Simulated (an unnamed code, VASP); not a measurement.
# W2N: VASP beside the unnamed code

Wanted: the spread between two codes on one cell, functional and k mesh. The cell is taken from a series of runs on this material, whose earlier steps may have relaxed, scaled, displaced or heated it; both programs get it as it stands.

Main program and level: unnamed code; plane waves, with VASP 6.6.1 beside it; PBE.

## (1) The structure

The cell holds 3 atoms: 1 N and 2 W. Its edges and angles: a = 2.752 Å, b = 2.752 Å, c = 29.624 Å, α = 90.0°, β = 90.0°, γ = 120.0°. Vacuum lies along c.

## (2) VASP: zone-centre phonons, PBE

Second derivatives magnify differences that forces hide, and they need a tight electronic threshold.

Lines of VASP's logs that name or quote its potential files are left out.

Input file INCAR:

```
SYSTEM = W2N
PREC = Accurate
ENCUT = 600
EDIFF = 1E-08
NELM = 120
ISMEAR = 1
SIGMA = 0.2
LREAL = .FALSE.
ALGO = Normal
GGA = PE
NBANDS = 14
LASPH = .TRUE.
LORBIT = 11
LWAVE = .FALSE.
LCHARG = .FALSE.
ISIF = 2
LDIPOL = .TRUE.
IDIPOL = 3
DIPOL = 0.5 0.5 0.338
LVHAR = .TRUE.
IBRION = 8
GGA_COMPAT = .FALSE.
NELMDL = -8
KPAR = 2
```

Input file POSCAR:

```
W2N
1.0
    2.7518768880      0.0000000000      0.0000000000
   -1.3759384440      2.3831952931      0.0000000000
    0.0000000000      0.0000000000     29.6237063742
N W
1 2
Direct
    0.0000000000      0.0000000000      0.3375674831
    0.3333333333      0.6666666667      0.3873323886
    0.6666666667      0.3333333333      0.2878025776
```

Input file KPOINTS:

```
Automatic mesh
0
Gamma
18 18 1
0 0 0
```

The projector-augmented-wave data sets are N and W (PBE family, release 64).

Command:

```sh
> mpirun -np 2 vasp_std
```

Numbers of over 12 decimals in the logs are rounded to 6 here.

What it wrote:

```text
[banner, memory and clock lines left out]
running    2 mpi-ranks, on    1 nodes
 distrk:  each k-point on    1 cores,    2 groups
 distr:  one band on    1 cores,    1 groups

 POSCAR found type information on POSCAR N W
 POSCAR found :  2 types and       3 ions
 LDA part: xc-table for (Slater+PW92), standard interpolation
 POSCAR, INCAR and KPOINTS ok, starting setup
 FFT: planning ... GRIDC
 FFT: planning ... GRID_SOFT
 FFT: planning ... GRID
 WAVECAR not read
 entering main loop
       N       E                     dE             d eps       ncg     rms          rms(c)
DAV:   1     0.126911021662E+03    0.12691E+03   -0.59825E+03  1036   0.960E+02
DAV:   2    -0.182983291459E+02   -0.14521E+03   -0.13761E+03  1864   0.195E+02
DAV:   3    -0.345029429162E+02   -0.16205E+02   -0.15858E+02  1468   0.815E+01
DAV:   4    -0.350286133031E+02   -0.52567E+00   -0.51187E+00  1462   0.166E+01
DAV:   5    -0.350446556702E+02   -0.16042E-01   -0.15972E-01  1484   0.233E+00
DAV:   6    -0.350452692859E+02   -0.61362E-03   -0.61353E-03  1548   0.372E-01
DAV:   7    -0.350452800663E+02   -0.10780E-04   -0.10780E-04  1514   0.431E-02
DAV:   8    -0.350452803356E+02   -0.26936E-06   -0.26911E-06  1516   0.592E-03    0.332E+01
DAV:   9    -0.319888010886E+02    0.30565E+01   -0.14249E+01  1572   0.274E+01    0.132E+01
DAV:  10    -0.316234873884E+02    0.36531E+00   -0.24914E+00  1440   0.131E+01    0.772E+00
DAV:  11    -0.315059018931E+02    0.11759E+00   -0.55531E-01  1474   0.620E+00    0.109E+00
DAV:  12    -0.314971573149E+02    0.87446E-02   -0.43064E-02  1358   0.168E+00    0.649E-01
DAV:  13    -0.314964838901E+02    0.67342E-03   -0.36017E-03  1388   0.439E-01    0.850E-02
DAV:  14    -0.314963274500E+02    0.15644E-03   -0.31556E-04  1422   0.147E-01    0.499E-02
[...]
DAV:  22    -0.314964259341E+02   -0.48760E-05   -0.18999E-07  1180   0.132E-03    0.284E-04
DAV:  23    -0.314964296125E+02   -0.36784E-05   -0.10782E-07  1050   0.791E-04    0.157E-04
DAV:  24    -0.314964309824E+02   -0.13699E-05   -0.39322E-08  1024   0.485E-04    0.185E-04
DAV:  25    -0.314964314729E+02   -0.49054E-06   -0.75318E-09   902   0.279E-04    0.625E-05
DAV:  26    -0.314964316290E+02   -0.15602E-06   -0.24419E-09   814   0.170E-04    0.118E-04
DAV:  27    -0.314964316544E+02   -0.25416E-07   -0.29562E-10   674   0.703E-05    0.164E-05
DAV:  28    -0.314964316736E+02   -0.19214E-07   -0.19423E-10   668   0.555E-05    0.232E-05
DAV:  29    -0.314964316786E+02   -0.49965E-08   -0.33250E-11   584   0.310E-05
   1 F= -.31496432E+02 E0= -.31496645E+02  d E =0.638589E-03
 Linear response reoptimize wavefunctions to high precision
DAV:   1    -0.314964316798E+02   -0.12496E-08    0.10513E-11   770   0.150E-05
DAV:   2    -0.314964316798E+02   -0.36380E-11    0.23223E-11   566   0.536E-06
 Linear response DOF=           4
 Linear response progress:
  Degree of freedom:   1/  4
       N       E                     dE             d eps       ncg     rms          rms(c)
RMM:   1    -0.225473302300E+00   -0.22547E+00    0.17337E-01  5676   0.315E+00
RMM:   2    -0.224419157645E+00    0.10541E-02   -0.98501E-03  4107   0.676E-01    0.241E-01
RMM:   3    -0.225562197155E+00   -0.11430E-02   -0.10977E-03  4220   0.200E-01    0.132E-01
RMM:   4    -0.227211388798E+00   -0.16492E-02   -0.47496E-04  3900   0.149E-01    0.263E-02
RMM:   5    -0.227186424231E+00    0.24965E-04   -0.20512E-05  4610   0.396E-02    0.432E-03
RMM:   6    -0.227128807387E+00    0.57617E-04    0.33393E-06  4498   0.862E-03    0.918E-04
RMM:   7    -0.227119477932E+00    0.93295E-05    0.22019E-06  4730   0.185E-03    0.370E-04
RMM:   8    -0.227119060134E+00    0.41780E-06    0.96666E-07  4793   0.508E-04    0.958E-05
RMM:   9    -0.227119497697E+00   -0.43756E-06    0.46364E-07  4850   0.167E-04    0.271E-05
RMM:  10    -0.227119381927E+00    0.11577E-06    0.27956E-08  4870   0.693E-05    0.966E-06
RMM:  11    -0.227119372760E+00    0.91664E-08    0.79163E-08  4764   0.395E-05    0.408E-06
 first order change of Fermi-energy   0.17797E-02
 force on displaced ion       1 direction 1 :  -5.575   0.000   0.000
 Linear response progress:
  Degree of freedom:   2/  4
       N       E                     dE             d eps       ncg     rms          rms(c)
RMM:   1    -0.291885742833E+00   -0.29189E+00    0.14282E-01  2669   0.364E+00
RMM:   2    -0.295804678490E+00   -0.39189E-02   -0.13623E-02  1642   0.949E-01    0.919E-01
RMM:   3    -0.555841134873E+00   -0.26004E+00   -0.22378E-01  2217   0.189E+00    0.229E+00
RMM:   4    -0.271618632700E+00    0.28422E+00   -0.13044E-01  2105   0.154E+00    0.391E-01
RMM:   5    -0.272220654926E+00   -0.60202E-03   -0.29189E-03  1713   0.295E-01    0.130E-01
RMM:   6    -0.272156278164E+00    0.64377E-04   -0.28949E-04  1621   0.932E-02    0.177E-02
RMM:   7    -0.272025143709E+00    0.13113E-03   -0.23847E-05  1818   0.207E-02    0.805E-03
RMM:   8    -0.272004888231E+00    0.20255E-04   -0.16805E-06  1793   0.855E-03    0.345E-03
RMM:   9    -0.272026254633E+00   -0.21366E-04   -0.13511E-06  1852   0.379E-03    0.144E-03
RMM:  10    -0.272049553008E+00   -0.23298E-04   -0.69070E-07  1775   0.362E-03    0.739E-04
RMM:  11    -0.272057298201E+00   -0.77452E-05   -0.14432E-07  1897   0.209E-03    0.488E-04
RMM:  12    -0.272058830408E+00   -0.15322E-05   -0.18356E-06  1912   0.166E-03    0.248E-04
RMM:  13    -0.272055641874E+00    0.31885E-05   -0.89005E-07  1916   0.112E-03    0.238E-04
RMM:  14    -0.272053789430E+00    0.18524E-05    0.18019E-07  1889   0.512E-04    0.936E-05
RMM:  15    -0.272052126539E+00    0.16629E-05   -0.12037E-07  1880   0.393E-04    0.360E-05
RMM:  16    -0.272051357088E+00    0.76945E-06    0.19703E-08  1862   0.179E-04    0.215E-05
RMM:  17    -0.272050980833E+00    0.37626E-06    0.15582E-09  1859   0.128E-04    0.575E-06
RMM:  18    -0.272051013700E+00   -0.32867E-07   -0.10853E-07  1885   0.680E-05    0.785E-06
RMM:  19    -0.272051106201E+00   -0.92501E-07   -0.60020E-08  1788   0.566E-05    0.809E-06
RMM:  20    -0.272051277252E+00   -0.17105E-06   -0.32917E-08  1749   0.399E-05    0.424E-06
RMM:  21    -0.272051459183E+00   -0.18193E-06   -0.35965E-08  1732   0.365E-05    0.281E-06
RMM:  22    -0.272051522429E+00   -0.63246E-07   -0.37496E-08  1787   0.321E-05    0.506E-07
RMM:  23    -0.272051531390E+00   -0.89609E-08   -0.38952E-08  1379   0.288E-05    0.293E-07
 first order change of Fermi-energy   0.54907E-02
 force on displaced ion       1 direction 3 :   0.000   0.000 -13.197
 Linear response progress:
  Degree of freedom:   3/  4
       N       E                     dE             d eps       ncg     rms          rms(c)
RMM:   1    -0.109674848499E+00   -0.10967E+00   -0.97635E-02  7670   0.203E+00
RMM:   2    -0.106981451655E+00    0.26934E-02   -0.37727E-03  7051   0.412E-01    0.195E-01
RMM:   3    -0.105878876080E+00    0.11026E-02   -0.56629E-04  7468   0.132E-01    0.115E-01
RMM:   4    -0.105254717460E+00    0.62416E-03   -0.63836E-04  7389   0.153E-01    0.194E-02
RMM:   5    -0.105265395782E+00   -0.10678E-04   -0.30951E-05  8365   0.209E-02    0.555E-03
RMM:   6    -0.105265243792E+00    0.15199E-06   -0.33499E-06  8221   0.767E-03    0.453E-03
RMM:   7    -0.105264114436E+00    0.11294E-05   -0.46774E-07  7928   0.346E-03    0.827E-04
RMM:   8    -0.105262807845E+00    0.13066E-05   -0.11129E-07  8709   0.119E-03    0.181E-04
RMM:   9    -0.105262488481E+00    0.31936E-06   -0.80392E-09  8910   0.309E-04    0.768E-05
RMM:  10    -0.105262358733E+00    0.12975E-06   -0.25376E-08  8596   0.131E-04    0.200E-05
RMM:  11    -0.105262362272E+00   -0.35388E-08   -0.41279E-08  9105   0.555E-05    0.527E-06
 first order change of Fermi-energy   0.17147E-03
 force on displaced ion       2 direction 1 :  -4.156   0.000   0.001
 Linear response progress:
  Degree of freedom:   4/  4
       N       E                     dE             d eps       ncg     rms          rms(c)
RMM:   1    -0.191819083137E+00   -0.19182E+00    0.15041E-02  2765   0.295E+00
RMM:   2    -0.185702856218E+00    0.61162E-02   -0.13697E-02  1668   0.109E+00    0.878E-01
RMM:   3    -0.558835374991E+00   -0.37313E+00   -0.31186E-01  2262   0.228E+00    0.284E+00
RMM:   4    -0.150751389087E+00    0.40808E+00   -0.15476E-01  2034   0.169E+00    0.317E-01
RMM:   5    -0.150397957230E+00    0.35343E-03   -0.38029E-03  1833   0.309E-01    0.769E-02
RMM:   6    -0.150618349597E+00   -0.22039E-03   -0.17565E-04  1797   0.706E-02    0.271E-02
RMM:   7    -0.150716575392E+00   -0.98226E-04   -0.18066E-05  1812   0.264E-02    0.128E-02
RMM:   8    -0.150772325416E+00   -0.55750E-04   -0.38411E-06  1895   0.105E-02    0.463E-03
RMM:   9    -0.150813354188E+00   -0.41029E-04    0.54636E-07  1925   0.489E-03    0.254E-03
RMM:  10    -0.150865579399E+00   -0.52225E-04    0.77081E-07  1835   0.458E-03    0.100E-03
RMM:  11    -0.150873699619E+00   -0.81202E-05   -0.65266E-07  1907   0.241E-03    0.521E-04
RMM:  12    -0.150888764332E+00   -0.15065E-04    0.88354E-07  1869   0.218E-03    0.278E-04
RMM:  13    -0.150887047143E+00    0.17172E-05    0.11109E-06  1913   0.112E-03    0.159E-04
RMM:  14    -0.150884469874E+00    0.25773E-05    0.29515E-07  1890   0.919E-04    0.776E-05
[...]
RMM:  18    -0.150881048639E+00    0.11412E-06    0.62056E-08  1852   0.947E-05    0.909E-06
RMM:  19    -0.150881106948E+00   -0.58309E-07   -0.85567E-09  1861   0.617E-05    0.783E-06
RMM:  20    -0.150881220820E+00   -0.11387E-06   -0.13379E-08  1757   0.400E-05    0.604E-06
RMM:  21    -0.150881424230E+00   -0.20341E-06   -0.28905E-08  1704   0.354E-05    0.420E-06
RMM:  22    -0.150881643338E+00   -0.21911E-06   -0.95656E-09  1775   0.344E-05    0.206E-06
RMM:  23    -0.150881717014E+00   -0.73675E-07   -0.21467E-08  1764   0.289E-05    0.641E-07
RMM:  24    -0.150881749936E+00   -0.32923E-07   -0.12667E-08  1592   0.275E-05    0.213E-07
RMM:  25    -0.150881743810E+00    0.61265E-08   -0.17804E-08  1003   0.264E-05    0.104E-07
 first order change of Fermi-energy  -0.33661E+00
 force on displaced ion       2 direction 3 :   0.000  -0.000 -14.591
 Linear response finished
```

OUTCAR, selected parts (step 2):

```text
ion  position               nearest neighbor table
   1  0.000  0.000  0.338-   2 2.17   3 2.17   2 2.17   3 2.17   2 2.17   3 2.17
   2  0.333  0.667  0.387-   1 2.17   1 2.17   1 2.17   3 3.35   3 3.35   3 3.35
   3  0.667  0.333  0.288-   1 2.17   1 2.17   1 2.17   2 3.35   2 3.35   2 3.35

  LATTYP: Found a hexagonal cell.
 ALAT       =     2.7518768880
 C/A-ratio  =    10.7649097615

 Subroutine GETGRP returns: Found 12 space group operations
 (whereof  6 operations were pure point group operations)

The static configuration has the point symmetry C_3v.
 The point group associated with its full space group is D_3d.

 Found     37 irreducible k-points:

   k-points           NKPTS =     37   k-points in BZ     NKDIM =     37   number of bands    NBANDS=     14

   dimension x,y,z NGX =    24 NGY =   24 NGZ =  240
   dimension x,y,z NGXF=    48 NGYF=   48 NGZF=  480

   ENCUT  =  600.0 eV  44.10 Ry    6.64 a.u.   5.50  5.50 59.17*2*pi/ulx,y,z

   NELECT =      17.0000    total number of electrons

 k-points in reciprocal lattice and weights: Automatic mesh
   0.00000000  0.00000000  0.00000000       0.003
   0.05555556  0.00000000  0.00000000       0.019
   0.11111111  0.00000000  0.00000000       0.019
   0.16666667  0.00000000  0.00000000       0.019
   0.22222222  0.00000000  0.00000000       0.019
   0.27777778  0.00000000  0.00000000       0.019
   0.33333333  0.00000000  0.00000000       0.019
   0.38888889  0.00000000  0.00000000       0.019
   0.44444444  0.00000000  0.00000000       0.019
[...]
0.33333333  0.27777778  0.00000000       0.037
   0.33333333  0.33333333  0.00000000       0.006

 dipolmoment           0.000000      0.000000      0.000000 electrons x Angstroem

 average (electrostatic) potential at core
       1 -73.1888       2 -48.8680       3 -48.8680

  Total        0.9371707      0.9371707     -0.0592208      0.0000000      0.0000000      0.0000000
  in kB        7.7286076      7.7286076     -0.4883788      0.0000000      0.0000000      0.0000000
  external PRESSURE =       4.9896121 kB  Pullay stress =       0.0000000 kB

  energy-cutoff  :      600.00
  volume of cell :      194.28
      direct lattice vectors                 reciprocal lattice vectors
     2.751876888  0.000000000  0.000000000     0.363388349  0.209802361  0.000000000
    -1.375938444  2.383195293  0.000000000     0.000000000  0.419604723  0.000000000
     0.000000000  0.000000000 29.623706374     0.000000000  0.000000000  0.033756748

 POSITION                                       TOTAL-FORCE (eV/Angst)
 -----------------------------------------------------------------------------------
      0.00000      0.00000     10.00000        -0.000000      0.000000     -0.000000
     -0.00000      1.58880     11.47422        -0.000000     -0.000000     -0.008049
      1.37594      0.79440      8.52578         0.000000     -0.000000      0.008049
 -----------------------------------------------------------------------------------
    total drift:                               -0.000000     -0.000000      0.000000

 Eigenvectors and eigenvalues of the dynamical matrix
 ----------------------------------------------------

   1 f  =   15.763721 THz    99.046382 2PiTHz  525.821142 cm-1    65.193483 meV
             X         Y         Z           dx          dy          dz
      0.000000  0.000000 10.000000    -0.000000    0.000000    0.963081
     -0.000000  1.588797 11.474221    -0.000000    0.000000   -0.190363
      1.375938  0.794398  8.525779     0.000000   -0.000000   -0.190363

   2 f  =   10.049901 THz    63.145392 2PiTHz  335.228621 cm-1    41.563033 meV
             X         Y         Z           dx          dy          dz
      0.000000  0.000000 10.000000    -0.000013    0.981570    0.000000
     -0.000000  1.588797 11.474221     0.000002   -0.135128    0.000000
      1.375938  0.794398  8.525779     0.000002   -0.135128    0.000000

   3 f  =   10.049901 THz    63.145392 2PiTHz  335.228621 cm-1    41.563033 meV
             X         Y         Z           dx          dy          dz
      0.000000  0.000000 10.000000    -0.981570   -0.000013   -0.000000
     -0.000000  1.588797 11.474221     0.135128    0.000002   -0.000000
      1.375938  0.794398  8.525779     0.135128    0.000002    0.000000

   4 f  =    4.717977 THz    29.643927 2PiTHz  157.374789 cm-1    19.511978 meV
             X         Y         Z           dx          dy          dz
      0.000000  0.000000 10.000000     0.000000   -0.000000    0.000000
     -0.000000  1.588797 11.474221    -0.000000    0.000000   -0.707107
      1.375938  0.794398  8.525779     0.000000   -0.000000    0.707107

   5 f  =    2.713065 THz    17.046691 2PiTHz   90.498111 cm-1    11.220331 meV
             X         Y         Z           dx          dy          dz
      0.000000  0.000000 10.000000     0.000000   -0.000000   -0.000000
     -0.000000  1.588797 11.474221    -0.000105   -0.707107   -0.000000
      1.375938  0.794398  8.525779     0.000105    0.707107   -0.000000

   6 f  =    2.713065 THz    17.046691 2PiTHz   90.498111 cm-1    11.220331 meV
             X         Y         Z           dx          dy          dz
      0.000000  0.000000 10.000000     0.000000   -0.000000   -0.000000
     -0.000000  1.588797 11.474221    -0.707107    0.000105   -0.000000
      1.375938  0.794398  8.525779     0.707107   -0.000105   -0.000000

   7 f/i=    0.004312 THz     0.027096 2PiTHz    0.143848 cm-1     0.017835 meV
             X         Y         Z           dx          dy          dz
      0.000000  0.000000 10.000000    -0.171002    0.085309   -0.000000
     -0.000000  1.588797 11.474221    -0.621078    0.309843   -0.000000
      1.375938  0.794398  8.525779    -0.621078    0.309843   -0.000000

   8 f/i=    0.004312 THz     0.027096 2PiTHz    0.143848 cm-1     0.017835 meV
             X         Y         Z           dx          dy          dz
      0.000000  0.000000 10.000000     0.085309    0.171002   -0.000000
     -0.000000  1.588797 11.474221     0.309843    0.621078   -0.000000
      1.375938  0.794398  8.525779     0.309843    0.621078   -0.000000

   9 f/i=    1.261635 THz     7.927085 2PiTHz   42.083603 cm-1     5.217699 meV
             X         Y         Z           dx          dy          dz
      0.000000  0.000000 10.000000    -0.000000   -0.000000   -0.269213
     -0.000000  1.588797 11.474221    -0.000000   -0.000000   -0.681001
      1.375938  0.794398  8.525779    -0.000000   -0.000000   -0.681001

 ELASTIC MODULI CONTR FROM IONIC RELAXATION (kBar)
 Direction    XX          YY          ZZ          XY          YZ          ZX
 --------------------------------------------------------------------------------
 XX        -225.0979   -206.1163   -360.1877      0.0000     27.2996     -0.0000
 YY        -206.1163   -225.0979   -360.1877     -0.0000    -27.2996      0.0000
 ZZ        -360.1877   -360.1877   -601.7204      0.0000      0.0000     -0.0000
 XY           0.0000     -0.0000      0.0000     -9.4908     -0.0000     35.7814
 YZ          27.2996    -27.2996      0.0000     -0.0000    -78.5254      0.0000
 ZX          -0.0000      0.0000     -0.0000     35.7814      0.0000   -134.9001
 --------------------------------------------------------------------------------

 vacuum level on the upper side and lower side of the slab         2.680         2.680
```

This run has no spin polarisation, so a moment on W, if there is one, isn't seen. Its electron count is odd, so without a moment it is a metal by construction. Energies printed during the response cycles are not total energies of the cell. The data set W keeps the semicore shell frozen, which is cheaper and a little less accurate.

## Rerun: the dipole correction in a response run

The input of VASP's phonon run in step 2 combines linear response (IBRION = 8) with the dipole correction (LDIPOL). VASP doesn't warn of that, but in this version the combination can spoil the modes that move atoms along the normal. The modes show it: a free slab can be moved in any direction at no cost, so three of them must be zero, yet only two lie within 10 cm⁻¹ of zero.

The rerun leaves the dipole correction out. Changes to INCAR:

```diff
-LDIPOL = .TRUE.
-IDIPOL = 3
-DIPOL = 0.5 0.5 0.338
-LVHAR = .TRUE.
-KPAR = 2
+KPAR = 4
```

KPAR shares the k points among the ranks. The runs side by side:

| run | LDIPOL |
| --- | --- |
| first run | on |
| rerun | off |
| finite displacements | on |

The modes in cm⁻¹, with imaginary ones negative and each column sorted, so that a row need not be the same vibration throughout:

| no. | first run | rerun | finite displacements |
| --- | --- | --- | --- |
| 1 | -42.1 | -0.1 | -0.1 |
| 2 | -0.1 | -0.1 | -0.1 |
| 3 | -0.1 | -0.1 | 0.0 |
| 4 | 90.5 | 90.5 | 90.4 |
| 5 | 90.5 | 90.5 | 90.4 |
| 6 | 157.4 | 157.4 | 157.3 |
| 7 | 335.2 | 335.2 | 335.2 |
| 8 | 335.2 | 335.2 | 335.2 |
| 9 | 525.8 | 578.8 | 579.3 |

Finite displacements (IBRION = 6) are an independent check, and do work with the dipole correction. Row by row, the rerun and that check differ by at most 0.5 cm⁻¹. The first run was on 2 MPI ranks of Intel Xeon Platinum 8488C (Sapphire Rapids), shared host. The new runs used another build of VASP 6.6.1, on 4 MPI ranks of AMD EPYC (Zen 3) in a virtual machine, shared host.

Row by row, the first run and the rerun differ most at no. 1 (-42.1 against -0.1 cm⁻¹) and no. 9 (525.8 against 578.8 cm⁻¹). The new values replace the first ones. The other numbers above are still those of the first settings.

(Continued in part 2 of 2.)

[Lines on the potential files, build, host, timing and source positions are cut from VASP's logs without a mark.]

[Logs are printed without paths, hosts, clocks, repeated set-up lines and the standing remarks that a program may print on its own settings, such as how far it seeks lower states.]

[Hosts, paths, dates, database ids (printed as entryN), source tags and the programs' standing remarks are cut or masked in the printed files.]

[VASP runs that did not converge can be left out without a line of their own.]
